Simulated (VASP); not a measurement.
The system is MgBeS3.

```
Mg Be S
1.0
     3.60000    0.00000    0.00000
    -1.80000    3.11769    0.00000
     0.00000    0.00000   16.10000
Mg Be S
2 2 6
Direct
  0.33333 0.66667 0.83400
  0.66667 0.33333 0.16600
  0.33333 0.66667 0.39600
  0.66667 0.33333 0.60400
  0.00000 0.00000 0.06600
  0.00000 0.00000 0.93400
  0.33333 0.66667 0.26400
  0.66667 0.33333 0.73600
  0.00000 0.00000 0.43400
  0.00000 0.00000 0.56600
```

| Item | Value |
| --- | --- |
| Program | VASP 6.6.1 |
| Task | relaxation of cell and atoms |
| Functional | PBE |
| Potentials or basis | VASP PAW PBE potentials, release 64 (Mg_sv, Be, S) |
| Cutoff | 600 eV |
| k mesh | 5 × 5 × 1 |
| Occupations | gaussian, width 0.2 eV |
| Spin | no spin polarisation |

At the start: pressure -1.6 GPa; volume 18.07 Å³/atom.

Q: How do energy, volume and symmetry change on relaxing?

A: Over 15 steps the energy falls by 123.9 meV/atom and the volume is 18.24 Å³/atom (+0.9 %); space group P-3m1 (No. 164, to 0.05 Å).

The path:
| step | energy change (eV) | largest force (eV/Å) | pressure (GPa) | volume (Å³) |
| --- | --- | --- | --- | --- |
| 1 | 0.0000 | 1.7826 | -1.58 | 180.70 |
| 2 | -0.7306 | 1.9839 | 2.54 | 175.69 |
| 3 | -0.7361 | 1.7681 | 2.12 | 176.06 |
| 4 | -1.0159 | 0.9642 | 0.33 | 180.19 |
| 5 | -1.0196 | 0.9260 | 0.13 | 180.80 |
| 6 | -1.1121 | 0.4359 | -0.42 | 182.28 |
| 7 | -1.1219 | 0.6246 | -0.61 | 182.96 |
| 8 | -1.1701 | 0.4377 | 0.40 | 181.74 |
| 9 | -1.1707 | 0.5385 | 0.54 | 181.59 |
| 10 | -1.2105 | 0.2223 | 0.34 | 181.86 |
| 11 | -1.2315 | 0.1467 | 0.18 | 182.17 |
| 12 | -1.2327 | 0.2364 | 0.14 | 182.28 |
| 13 | -1.2379 | 0.1199 | -0.12 | 182.69 |
| 14 | -1.2380 | 0.0930 | -0.18 | 182.78 |
| 15 | -1.2389 | 0.0635 | 0.02 | 182.39 |

Final structure:
```
CELL_PARAMETERS angstrom
3.75271 0.00000 0.00000
-1.87635 3.24994 0.00000
0.00000 0.00000 14.95462
ATOMIC_POSITIONS crystal
Mg 0.33333 0.66667 0.84290
Mg 0.66667 0.33333 0.15710
Be 0.33333 0.66667 0.37857
Be 0.66667 0.33333 0.62143
S 0.00000 0.00000 0.06895
S 0.00000 0.00000 0.93105
S 0.33333 0.66667 0.24876
S 0.66667 0.33333 0.75124
S 0.00000 0.00000 0.42591
S 0.00000 0.00000 0.57409
```

Caveat: the cutoff is under 1.25 times the usual one of these potentials, so pressure, stress and relaxed cells hold a basis-set (Pulay) error; the relaxation stopped at a loose force limit of 0.08 eV/Å, so its end isn't a converged minimum.

A second look at the settings:

A setting needs another look in the VASP run above. ENCUT = 600 eV leaves little margin over the default cutoff (ENMAX) of the Mg_sv potential. An incomplete basis shows most in the stress, where it acts as a false pressure (Pulay stress), and so also in a relaxed cell. The usual choice for stresses is about 1.3 times the largest ENMAX.

The run was repeated with this line in the INCAR, and nothing else changed:

```
ENCUT = 650
```

|  | first run | second run |
| --- | --- | --- |
| relaxed volume per atom (Å³) | 18.24 | 18.24 |
| relaxed length of the first cell vector (Å) | 3.753 | 3.754 |
| relaxed length of the third cell vector (Å) | 14.955 | 14.949 |

Here the values hardly move, which could only be known by checking.

Both runs used VASP 6.6.1, the later one in a build with local bug fixes that don't change this comparison. The second took 8.9 min on one core of an Intel Xeon 6975P-C, on a shared host.

The calculation was started with:

```sh
cat potpaw_PBE.64/Mg_sv/POTCAR potpaw_PBE.64/Be/POTCAR potpaw_PBE.64/S/POTCAR > POTCAR
mpirun -np 1 vasp_std > vasp.out
```
